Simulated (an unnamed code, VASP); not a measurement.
# SnO2 in two plane-wave programs, part 2 of 2

One calculation is typed for both programs; each brings its own data sets. How far apart do they land? The cell is taken from a series of runs on this material, whose earlier steps may have relaxed, scaled, displaced or heated it; both programs get it as it stands. Other levels of theory on this material are compared in a session of their own.

VASP 6.6.1 and the unnamed code.

So far: Set-up; the unnamed code: zone-centre phonons, PBE.

## Step 3: VASP: zone-centre phonons, PBE

Level of this step: PBE; plane waves and PAW (Sn_d, O) (VASP).

The same cell, functional and mesh now go to VASP, with its own data sets.

Lines of VASP's logs that name or quote its potential files are left out.

File INCAR:

```
SYSTEM = SnO2
PREC = Accurate
ENCUT = 600
EDIFF = 1E-08
NELM = 120
ISMEAR = 0
SIGMA = 0.01
LREAL = .FALSE.
ALGO = Normal
GGA = PE
NBANDS = 19
LORBIT = 11
LWAVE = .FALSE.
LCHARG = .FALSE.
ISIF = 2
LDIPOL = .TRUE.
IDIPOL = 3
DIPOL = 0.5 0.5 0.353
LVHAR = .TRUE.
IBRION = 8
LASPH = .TRUE.
GGA_COMPAT = .FALSE.
EFERMI = MIDGAP
NELMDL = -8
KPAR = 2
```

File POSCAR:

```
SnO2
1.0
    3.1304587009      0.0000000000      0.0000000000
   -1.5652293505      2.7110567605      0.0000000000
    0.0000000000      0.0000000000     28.3080000000
Sn O
1 2
Direct
    0.0000000000      0.0000000000      0.3532570298
    0.3333333333      0.6666666667      0.3905563124
    0.6666666667      0.3333333333      0.3159577472
```

File KPOINTS:

```
Automatic mesh
0
Gamma
9 9 1
0 0 0
```

Potentials, in the order of the species: Sn_d and O (PBE family, release 64).

On the command line:

```bash
$ mpirun -np 2 vasp_std
```

Numbers of over 12 decimals in the logs are rounded to 6 here.

What it wrote:

```text
[banner, memory and clock lines left out]
running    2 mpi-ranks, on    1 nodes
 distrk:  each k-point on    1 cores,    2 groups
 distr:  one band on    1 cores,    1 groups

 POSCAR found type information on POSCAR SnO
 POSCAR found :  2 types and       3 ions
 LDA part: xc-table for (Slater+PW92), standard interpolation
 POSCAR, INCAR and KPOINTS ok, starting setup
 FFT: planning ... GRIDC
 FFT: planning ... GRID_SOFT
 FFT: planning ... GRID
 WAVECAR not read
 entering main loop
       N       E                     dE             d eps       ncg     rms          rms(c)
DAV:   1     0.258932613271E+03    0.25893E+03   -0.12364E+04   512   0.125E+03
DAV:   2     0.177288707766E+02   -0.24120E+03   -0.23174E+03   612   0.288E+02
DAV:   3    -0.201242086344E+02   -0.37853E+02   -0.37766E+02   592   0.137E+02
DAV:   4    -0.209957520461E+02   -0.87154E+00   -0.87087E+00   630   0.254E+01
DAV:   5    -0.210087047147E+02   -0.12953E-01   -0.12950E-01   600   0.306E+00
DAV:   6    -0.210092728974E+02   -0.56818E-03   -0.56818E-03   635   0.612E-01
DAV:   7    -0.210093072457E+02   -0.34348E-04   -0.34348E-04   673   0.128E-01
DAV:   8    -0.210093074299E+02   -0.18414E-06   -0.18415E-06   643   0.921E-03    0.108E+01
DAV:   9    -0.180949300828E+02    0.29144E+01   -0.13397E+01   695   0.593E+01    0.460E+00
DAV:  10    -0.181085994604E+02   -0.13669E-01   -0.75689E-01   471   0.688E+00    0.226E+00
DAV:  11    -0.180899019134E+02    0.18698E-01   -0.68768E-02   600   0.289E+00    0.754E-01
DAV:  12    -0.180869505326E+02    0.29514E-02   -0.12601E-02   683   0.190E+00    0.968E-02
DAV:  13    -0.180874191511E+02   -0.46862E-03   -0.18775E-03   550   0.389E-01    0.387E-02
DAV:  14    -0.180874534110E+02   -0.34260E-04   -0.11803E-04   702   0.124E-01    0.166E-02
[...]
DAV:  20    -0.180877142907E+02   -0.14450E-04   -0.36930E-07   584   0.341E-03    0.100E-03
DAV:  21    -0.180877231139E+02   -0.88232E-05   -0.49587E-07   578   0.453E-03    0.545E-04
DAV:  22    -0.180877241919E+02   -0.10779E-05   -0.22015E-08   555   0.143E-03    0.168E-04
DAV:  23    -0.180877253944E+02   -0.12026E-05   -0.97832E-09   463   0.658E-04    0.803E-05
DAV:  24    -0.180877258427E+02   -0.44829E-06   -0.38999E-09   479   0.506E-04    0.419E-05
DAV:  25    -0.180877259914E+02   -0.14864E-06   -0.76311E-10   498   0.174E-04    0.179E-05
DAV:  26    -0.180877260540E+02   -0.62600E-07   -0.29538E-10   462   0.122E-04    0.826E-06
DAV:  27    -0.180877260613E+02   -0.73028E-08    0.80820E-11   488   0.989E-05
   1 F= -.18087726E+02 E0= -.18087726E+02  d E =0.000000E+00
 Linear response reoptimize wavefunctions to high precision
DAV:   1    -0.180877260681E+02   -0.67871E-08    0.96363E-11   440   0.694E-05
DAV:   2    -0.180877260682E+02   -0.10914E-09    0.11051E-10   516   0.210E-05
DAV:   3    -0.180877260680E+02    0.12551E-09    0.10250E-10   445   0.119E-05
 Linear response DOF=           4
 Linear response progress:
  Degree of freedom:   1/  4
       N       E                     dE             d eps       ncg     rms          rms(c)
RMM:   1    -0.197718058708E+00   -0.19772E+00    0.21945E+00  1221   0.184E+01
RMM:   2    -0.204699539159E+00   -0.69815E-02   -0.19110E-02  1722   0.116E+00    0.927E-02
RMM:   3    -0.204470388089E+00    0.22915E-03   -0.15399E-03  1775   0.288E-01    0.513E-02
RMM:   4    -0.204119763838E+00    0.35062E-03   -0.14746E-04  1858   0.926E-02    0.282E-02
RMM:   5    -0.203949679864E+00    0.17008E-03   -0.32656E-05  1856   0.422E-02    0.702E-03
RMM:   6    -0.203939865409E+00    0.98145E-05   -0.45528E-06  2007   0.154E-02    0.214E-03
RMM:   7    -0.203948229350E+00   -0.83639E-05   -0.11288E-06  2009   0.541E-03    0.310E-04
RMM:   8    -0.203949219277E+00   -0.98993E-06   -0.21994E-07  2059   0.209E-03    0.677E-05
RMM:   9    -0.203949413201E+00   -0.19392E-06   -0.15068E-07  2098   0.897E-04    0.523E-05
RMM:  10    -0.203949492481E+00   -0.79280E-07    0.54548E-08  2068   0.437E-04    0.135E-05
RMM:  11    -0.203949395098E+00    0.97383E-07    0.17729E-07  2118   0.234E-04    0.454E-06
RMM:  12    -0.203949360834E+00    0.34265E-07    0.16280E-07  2080   0.138E-04    0.295E-06
RMM:  13    -0.203949327564E+00    0.33270E-07    0.11593E-07  2046   0.908E-05    0.235E-06
RMM:  14    -0.203949324429E+00    0.31345E-08    0.78969E-08  1989   0.620E-05    0.119E-06
 first order change of Fermi-energy   0.73870E-04
 force on displaced ion       1 direction 1 : -16.032   0.000   0.000
 Linear response progress:
  Degree of freedom:   2/  4
       N       E                     dE             d eps       ncg     rms          rms(c)
RMM:   1    -0.242340307224E+00   -0.24234E+00    0.26212E+00   644   0.197E+01
RMM:   2    -0.247473408696E+00   -0.51331E-02   -0.31217E-02   899   0.146E+00    0.354E-01
RMM:   3    -0.236436772768E+00    0.11037E-01   -0.21095E-02   881   0.872E-01    0.358E-01
RMM:   4    -0.233174551620E+00    0.32622E-02   -0.36401E-03   897   0.380E-01    0.153E-01
RMM:   5    -0.230039472235E+00    0.31351E-02   -0.70040E-03   935   0.471E-01    0.501E-02
RMM:   6    -0.230185485168E+00   -0.14601E-03   -0.83535E-04   960   0.120E-01    0.432E-02
RMM:   7    -0.230176832035E+00    0.86531E-05   -0.29516E-04   929   0.863E-02    0.959E-03
RMM:   8    -0.230285576646E+00   -0.10874E-03   -0.59485E-05   941   0.316E-02    0.427E-03
RMM:   9    -0.230362655967E+00   -0.77079E-04   -0.25568E-05   944   0.158E-02    0.297E-03
RMM:  10    -0.230418335492E+00   -0.55680E-04   -0.18253E-05   895   0.113E-02    0.900E-04
RMM:  11    -0.230427623135E+00   -0.92876E-05   -0.33216E-06   914   0.567E-03    0.815E-04
RMM:  12    -0.230417217962E+00    0.10405E-04    0.33659E-07   919   0.328E-03    0.267E-04
RMM:  13    -0.230411307039E+00    0.59109E-05   -0.27752E-06   970   0.110E-03    0.180E-04
RMM:  14    -0.230402551195E+00    0.87558E-05   -0.12041E-06   925   0.819E-04    0.776E-05
RMM:  15    -0.230398689483E+00    0.38617E-05    0.15614E-07   953   0.428E-04    0.406E-05
RMM:  16    -0.230396192412E+00    0.24971E-05    0.14598E-07   944   0.232E-04    0.222E-05
RMM:  17    -0.230395323918E+00    0.86849E-06   -0.23678E-07   930   0.148E-04    0.815E-06
RMM:  18    -0.230395054684E+00    0.26923E-06   -0.12834E-07   935   0.950E-05    0.497E-06
RMM:  19    -0.230394955938E+00    0.98746E-07    0.52686E-08   915   0.642E-05    0.172E-06
RMM:  20    -0.230394961421E+00   -0.54834E-08   -0.67778E-08   953   0.224E-05    0.674E-07
 first order change of Fermi-energy   0.29414E+00
 force on displaced ion       1 direction 3 :   0.000   0.000 -23.213
 Linear response progress:
  Degree of freedom:   3/  4
       N       E                     dE             d eps       ncg     rms          rms(c)
RMM:   1    -0.369955647026E+00   -0.36996E+00    0.23520E-01  3365   0.413E+00
RMM:   2    -0.355167409121E+00    0.14788E-01   -0.10865E-02  2652   0.111E+00    0.157E-01
RMM:   3    -0.357175118954E+00   -0.20077E-02   -0.15551E-03  2816   0.296E-01    0.843E-02
RMM:   4    -0.358863766317E+00   -0.16886E-02   -0.46984E-04  2711   0.151E-01    0.182E-02
RMM:   5    -0.358920567397E+00   -0.56801E-04   -0.37372E-05  3058   0.384E-02    0.858E-03
RMM:   6    -0.358817442455E+00    0.10312E-03   -0.63636E-06  3117   0.160E-02    0.166E-03
RMM:   7    -0.358851236412E+00   -0.33794E-04   -0.87985E-07  3155   0.481E-03    0.850E-04
RMM:   8    -0.358839036928E+00    0.12199E-04    0.86441E-08  3196   0.193E-03    0.123E-04
RMM:   9    -0.358839805182E+00   -0.76825E-06   -0.26331E-07  3385   0.566E-04    0.600E-05
RMM:  10    -0.358840371505E+00   -0.56632E-06    0.22298E-07  3305   0.195E-04    0.115E-05
RMM:  11    -0.358840350334E+00    0.21171E-07    0.92834E-08  3439   0.705E-05    0.440E-06
RMM:  12    -0.358840394487E+00   -0.44153E-07    0.21285E-08  3326   0.343E-05    0.187E-06
RMM:  13    -0.358840375792E+00    0.18695E-07    0.88345E-09  3320   0.212E-05    0.289E-07
RMM:  14    -0.358840378082E+00   -0.22901E-08    0.10117E-08  2874   0.162E-05    0.183E-07
 first order change of Fermi-energy  -0.11554E-03
 force on displaced ion       2 direction 1 :  -9.729  -0.001   0.001
 Linear response progress:
  Degree of freedom:   4/  4
       N       E                     dE             d eps       ncg     rms          rms(c)
RMM:   1    -0.411792574833E+00   -0.41179E+00    0.25127E-01  1031   0.458E+00
RMM:   2    -0.388856362780E+00    0.22936E-01   -0.22154E-02   877   0.116E+00    0.273E-01
RMM:   3    -0.389230414504E+00   -0.37405E-03   -0.63591E-03   843   0.481E-01    0.141E-01
RMM:   4    -0.389251397962E+00   -0.20983E-04   -0.74332E-04   861   0.195E-01    0.538E-02
RMM:   5    -0.389873350173E+00   -0.62195E-03   -0.14476E-04   866   0.820E-02    0.167E-02
RMM:   6    -0.390028594135E+00   -0.15524E-03   -0.15580E-05   931   0.273E-02    0.662E-03
RMM:   7    -0.389994310627E+00    0.34284E-04   -0.31218E-06   861   0.116E-02    0.213E-03
RMM:   8    -0.390006096199E+00   -0.11786E-04   -0.63089E-07   921   0.471E-03    0.116E-03
RMM:   9    -0.390031315828E+00   -0.25220E-04   -0.17316E-06   874   0.465E-03    0.570E-04
RMM:  10    -0.390035679244E+00   -0.43634E-05   -0.16278E-07   937   0.197E-03    0.355E-04
RMM:  11    -0.390035666246E+00    0.12997E-07   -0.21482E-07   907   0.162E-03    0.174E-04
RMM:  12    -0.390032905832E+00    0.27604E-05    0.88068E-08   921   0.797E-04    0.128E-04
RMM:  13    -0.390028851794E+00    0.40540E-05    0.48343E-07   965   0.624E-04    0.591E-05
RMM:  14    -0.390025819161E+00    0.30326E-05    0.17379E-06   899   0.360E-04    0.355E-05
RMM:  15    -0.390024511122E+00    0.13080E-05    0.13087E-07   960   0.143E-04    0.206E-05
RMM:  16    -0.390023017411E+00    0.14937E-05    0.12016E-07   873   0.163E-04    0.901E-06
RMM:  17    -0.390022604922E+00    0.41249E-06    0.19975E-07   968   0.781E-05    0.557E-06
RMM:  18    -0.390022336631E+00    0.26829E-06    0.13841E-07   922   0.628E-05    0.308E-06
RMM:  19    -0.390022352485E+00   -0.15854E-07    0.55229E-09   938   0.507E-05    0.200E-06
RMM:  20    -0.390022432169E+00   -0.79683E-07    0.21403E-08   943   0.377E-05    0.125E-06
RMM:  21    -0.390022488103E+00   -0.55934E-07    0.11436E-08   948   0.251E-05    0.642E-07
RMM:  22    -0.390022525795E+00   -0.37693E-07   -0.11672E-10   906   0.191E-05    0.440E-07
RMM:  23    -0.390022549595E+00   -0.23799E-07    0.13203E-08   888   0.170E-05    0.134E-07
RMM:  24    -0.390022556860E+00   -0.72648E-08   -0.15683E-09   799   0.158E-05    0.696E-08
 first order change of Fermi-energy  -0.18700E+01
 force on displaced ion       2 direction 3 :   0.000  -0.000 -16.263
 Linear response finished
```

Hardware: 2 MPI ranks of AMD EPYC 9R45 (Zen 5), shared host.

OUTCAR, selected parts (step 3):

```text
ion  position               nearest neighbor table
   1  0.000  0.000  0.353-   3 2.09   2 2.09   3 2.09   2 2.09   3 2.09   2 2.09
   2  0.333  0.667  0.391-   1 2.09   1 2.09   1 2.09
   3  0.667  0.333  0.316-   1 2.09   1 2.09   1 2.09

  LATTYP: Found a hexagonal cell.
 ALAT       =     3.1304587009
 C/A-ratio  =     9.0427642415

 Subroutine GETGRP returns: Found 12 space group operations
 (whereof  6 operations were pure point group operations)

The static configuration has the point symmetry C_3v.
 The point group associated with its full space group is D_3d.

 Found     12 irreducible k-points:

   k-points           NKPTS =     12   k-points in BZ     NKDIM =     12   number of bands    NBANDS=     19

   dimension x,y,z NGX =    28 NGY =   28 NGZ =  240
   dimension x,y,z NGXF=    56 NGYF=   56 NGZF=  480

   ENCUT  =  600.0 eV  44.10 Ry    6.64 a.u.   6.25  6.25 56.54*2*pi/ulx,y,z

   NELECT =      26.0000    total number of electrons

 k-points in reciprocal lattice and weights: Automatic mesh
   0.00000000  0.00000000  0.00000000       0.012
   0.11111111 -0.00000000  0.00000000       0.074
   0.22222222  0.00000000  0.00000000       0.074
   0.33333333  0.00000000  0.00000000       0.074
   0.44444444  0.00000000  0.00000000       0.074
   0.11111111  0.11111111  0.00000000       0.074
   0.22222222  0.11111111  0.00000000       0.148
   0.33333333  0.11111111  0.00000000       0.148
   0.44444444  0.11111111  0.00000000       0.074
   0.22222222  0.22222222  0.00000000       0.074
   0.33333333  0.22222222  0.00000000       0.148
   0.33333333  0.33333333  0.00000000       0.025

 dipolmoment           0.000000      0.000000      0.000000 electrons x Angstroem

 average (electrostatic) potential at core
       1-111.4373       2 -79.8213       3 -79.8213

  Total        3.1424271      3.1424271      0.0527205     -0.0000000      0.0000000     -0.0000000
  in kB       20.9565613     20.9565613      0.3515880     -0.0000000      0.0000000     -0.0000000
  external PRESSURE =      14.0882369 kB  Pullay stress =       0.0000000 kB

  energy-cutoff  :      600.00
  volume of cell :      240.25
      direct lattice vectors                 reciprocal lattice vectors
     3.130458701  0.000000000  0.000000000     0.319442004  0.184429927  0.000000000
    -1.565229350  2.711056760  0.000000000     0.000000000  0.368859854  0.000000000
     0.000000000  0.000000000 28.308000000     0.000000000  0.000000000  0.035325703

 POSITION                                       TOTAL-FORCE (eV/Angst)
 -----------------------------------------------------------------------------------
      0.00000      0.00000     10.00000        -0.000000      0.000000      0.000000
     -0.00000      1.80737     11.05587         0.000000      0.000000      0.065493
      1.56523      0.90369      8.94413        -0.000000     -0.000000     -0.065493
 -----------------------------------------------------------------------------------
    total drift:                               -0.000000      0.000000      0.000005

 Eigenvectors and eigenvalues of the dynamical matrix
 ----------------------------------------------------

   1 f  =   17.875552 THz   112.315405 2PiTHz  596.264231 cm-1    73.927309 meV
             X         Y         Z           dx          dy          dz
      0.000000  0.000000 10.000000     0.000000   -0.000000   -0.392882
     -0.000000  1.807371 11.055868     0.000000   -0.000000    0.650247
      1.565229  0.903686  8.944132    -0.000000    0.000000    0.650247

   2 f  =   15.063527 THz    94.646931 2PiTHz  502.465174 cm-1    62.297714 meV
             X         Y         Z           dx          dy          dz
      0.000000  0.000000 10.000000     0.000000   -0.000000   -0.000000
     -0.000000  1.807371 11.055868     0.000000   -0.000000    0.707107
      1.565229  0.903686  8.944132    -0.000000    0.000000   -0.707107

   3 f  =   13.211780 THz    83.012065 2PiTHz  440.697560 cm-1    54.639509 meV
             X         Y         Z           dx          dy          dz
      0.000000  0.000000 10.000000     0.000000   -0.000000   -0.000000
     -0.000000  1.807371 11.055868    -0.383599    0.594013    0.000000
      1.565229  0.903686  8.944132     0.383599   -0.594013   -0.000000

   4 f  =   13.211780 THz    83.012065 2PiTHz  440.697560 cm-1    54.639509 meV
             X         Y         Z           dx          dy          dz
      0.000000  0.000000 10.000000    -0.000000   -0.000000    0.000000
     -0.000000  1.807371 11.055868     0.594013    0.383599   -0.000000
      1.565229  0.903686  8.944132    -0.594013   -0.383599    0.000000

   5 f  =   12.477580 THz    78.398948 2PiTHz  416.207272 cm-1    51.603102 meV
             X         Y         Z           dx          dy          dz
      0.000000  0.000000 10.000000    -0.249779    0.386790   -0.000000
     -0.000000  1.807371 11.055868     0.340519   -0.527303   -0.000000
      1.565229  0.903686  8.944132     0.340519   -0.527303   -0.000000

   6 f  =   12.477580 THz    78.398948 2PiTHz  416.207272 cm-1    51.603102 meV
             X         Y         Z           dx          dy          dz
      0.000000  0.000000 10.000000     0.386790    0.249779    0.000000
     -0.000000  1.807371 11.055868    -0.527303   -0.340519    0.000000
      1.565229  0.903686  8.944132    -0.527303   -0.340519    0.000000

   7 f/i=    0.005067 THz     0.031839 2PiTHz    0.169026 cm-1     0.020957 meV
             X         Y         Z           dx          dy          dz
      0.000000  0.000000 10.000000    -0.822819    0.333126    0.000000
     -0.000000  1.807371 11.055868    -0.301779    0.122178    0.000000
      1.565229  0.903686  8.944132    -0.301779    0.122178    0.000000

   8 f/i=    0.005067 THz     0.031839 2PiTHz    0.169026 cm-1     0.020957 meV
             X         Y         Z           dx          dy          dz
      0.000000  0.000000 10.000000    -0.333126   -0.822819    0.000000
     -0.000000  1.807371 11.055868    -0.122178   -0.301779    0.000000
      1.565229  0.903686  8.944132    -0.122178   -0.301779    0.000000

   9 f/i=    1.345385 THz     8.453302 2PiTHz   44.877207 cm-1     5.564062 meV
             X         Y         Z           dx          dy          dz
      0.000000  0.000000 10.000000    -0.000000    0.000000   -0.919589
     -0.000000  1.807371 11.055868    -0.000000    0.000000   -0.277810
      1.565229  0.903686  8.944132    -0.000000    0.000000   -0.277810

 ELASTIC MODULI CONTR FROM IONIC RELAXATION (kBar)
 Direction    XX          YY          ZZ          XY          YZ          ZX
 --------------------------------------------------------------------------------
 XX        -189.4310   -175.9218   -240.3474      0.0000     34.8470     -0.0000
 YY        -175.9218   -189.4310   -240.3474      0.0000    -34.8470      0.0000
 ZZ        -240.3474   -240.3474   -316.2251      0.0000      0.0000     -0.0000
 XY           0.0000      0.0000      0.0000     -6.7546      0.0000     32.7674
 YZ          34.8470    -34.8470      0.0000      0.0000   -179.7754      0.0000
 ZX          -0.0000      0.0000     -0.0000     32.7674      0.0000   -158.9583
 --------------------------------------------------------------------------------

 vacuum level on the upper side and lower side of the slab         2.088         2.088
```

Energies printed during the response cycles are not total energies of the cell.

## Step 4: Differences

Known differences besides the potentials themselves: fixed occupations in the unnamed code, narrow Gaussian smearing in VASP; the unnamed code cuts the interaction across the vacuum, VASP repeats the sheet with a dipole correction (LDIPOL); the cutoff is 420 eV in the unnamed code and 600 eV in VASP. Total energies have different zeros and are not compared.

Both answers:

```csv
quantity,unnamed code,VASP,difference
frequency 1 of the sorted lists (cm⁻¹),0.0,-44.9,+44.9
```

That frequency is where the two lists differ most. Here are all the zone-centre modes by rising frequency (cm⁻¹; imaginary ones negative). Three are rigid translations and should lie at zero:

```csv
program,modes
unnamed code,"0.0, 0.0, 0.0, 411.5, 411.5, 436.9, 436.9, 500.8, 564.3"
VASP,"-44.9, -0.2, -0.2, 416.2, 416.2, 440.7, 440.7, 502.5, 596.3"
```

Not compared: the zone-centre modes one by one (VASP has an acoustic mode far from zero). Where the cell holds vacuum, a pressure given here is an average over it and none of the material.

## Step 5: Summary of results

```yaml
difference_in_frequency_1_of_the_sorted_lists_zone_centre_phonons_pbe: 45 cm⁻¹
```

The difference in frequency 1 of the sorted lists is 45 cm⁻¹ (zone-centre phonons, PBE). What causes the difference of the zone-centre phonons, PBE pair stays open here. 6 further pairs of this series are not shown here. How closely two codes agree says nothing of how well the functional describes the real material.

## Rerun: the dipole correction in a response run

The input of VASP's phonon run in step 3 combines linear response (IBRION = 8) with the dipole correction (LDIPOL). VASP doesn't warn of that, but in this version the combination can spoil the modes that move atoms along the normal. The modes show it: a free slab can be moved in any direction at no cost, so three of them must be zero, yet only two lie within 10 cm⁻¹ of zero.

The rerun leaves the dipole correction out. Changes to INCAR:

```diff
-LDIPOL = .TRUE.
-IDIPOL = 3
-DIPOL = 0.5 0.5 0.353
-LVHAR = .TRUE.
-KPAR = 2
+KPAR = 4
```

KPAR shares the k points among the ranks. The runs of the test:

| run | LDIPOL |
| --- | --- |
| first run | on |
| rerun | off |
| finite displacements | on |

The modes in cm⁻¹, with imaginary ones negative and each column sorted, so that a row need not be the same vibration throughout:

| no. | first run | rerun | finite displacements | unnamed code, unchanged |
| --- | --- | --- | --- | --- |
| 1 | -44.9 | -0.2 | -0.1 | 0.0 |
| 2 | -0.2 | -0.2 | -0.1 | 0.0 |
| 3 | -0.2 | 0.0 | 0.0 | 0.0 |
| 4 | 416.2 | 416.2 | 416.2 | 411.5 |
| 5 | 416.2 | 416.2 | 416.2 | 411.5 |
| 6 | 440.7 | 440.7 | 440.2 | 436.9 |
| 7 | 440.7 | 440.7 | 440.2 | 436.9 |
| 8 | 502.5 | 500.4 | 500.6 | 500.8 |
| 9 | 596.3 | 562.0 | 566.3 | 564.3 |

Finite displacements (IBRION = 6) are an independent check, and do work with the dipole correction. Row by row, the rerun and that check differ by at most 4.4 cm⁻¹. Differences are taken before rounding. The first run was on 2 MPI ranks of AMD EPYC 9R45 (Zen 5), shared host. The new runs used another build of VASP 6.6.1, on 4 MPI ranks of AMD EPYC (Zen 4) in a virtual machine, shared host.

Row by row, the first run and the rerun differ most at no. 1 (-44.9 against -0.2 cm⁻¹) and no. 9 (596.3 against 562.0 cm⁻¹). Row by row, the rerun and the unnamed code differ by at most 4.8 cm⁻¹. The new values replace the first ones. The other numbers above are still those of the first settings.

[Lines on the potential files, build, host, timing and source positions are cut from VASP's logs without a mark.]

[Logs are printed without paths, hosts, clocks, repeated set-up lines and the standing remarks that a program may print on its own settings, such as how far it seeks lower states.]

[Hosts, paths, dates, database ids (printed as entryN), source tags and the programs' standing remarks are cut or masked in the printed files.]

[VASP runs that did not converge can be left out without a line of their own.]
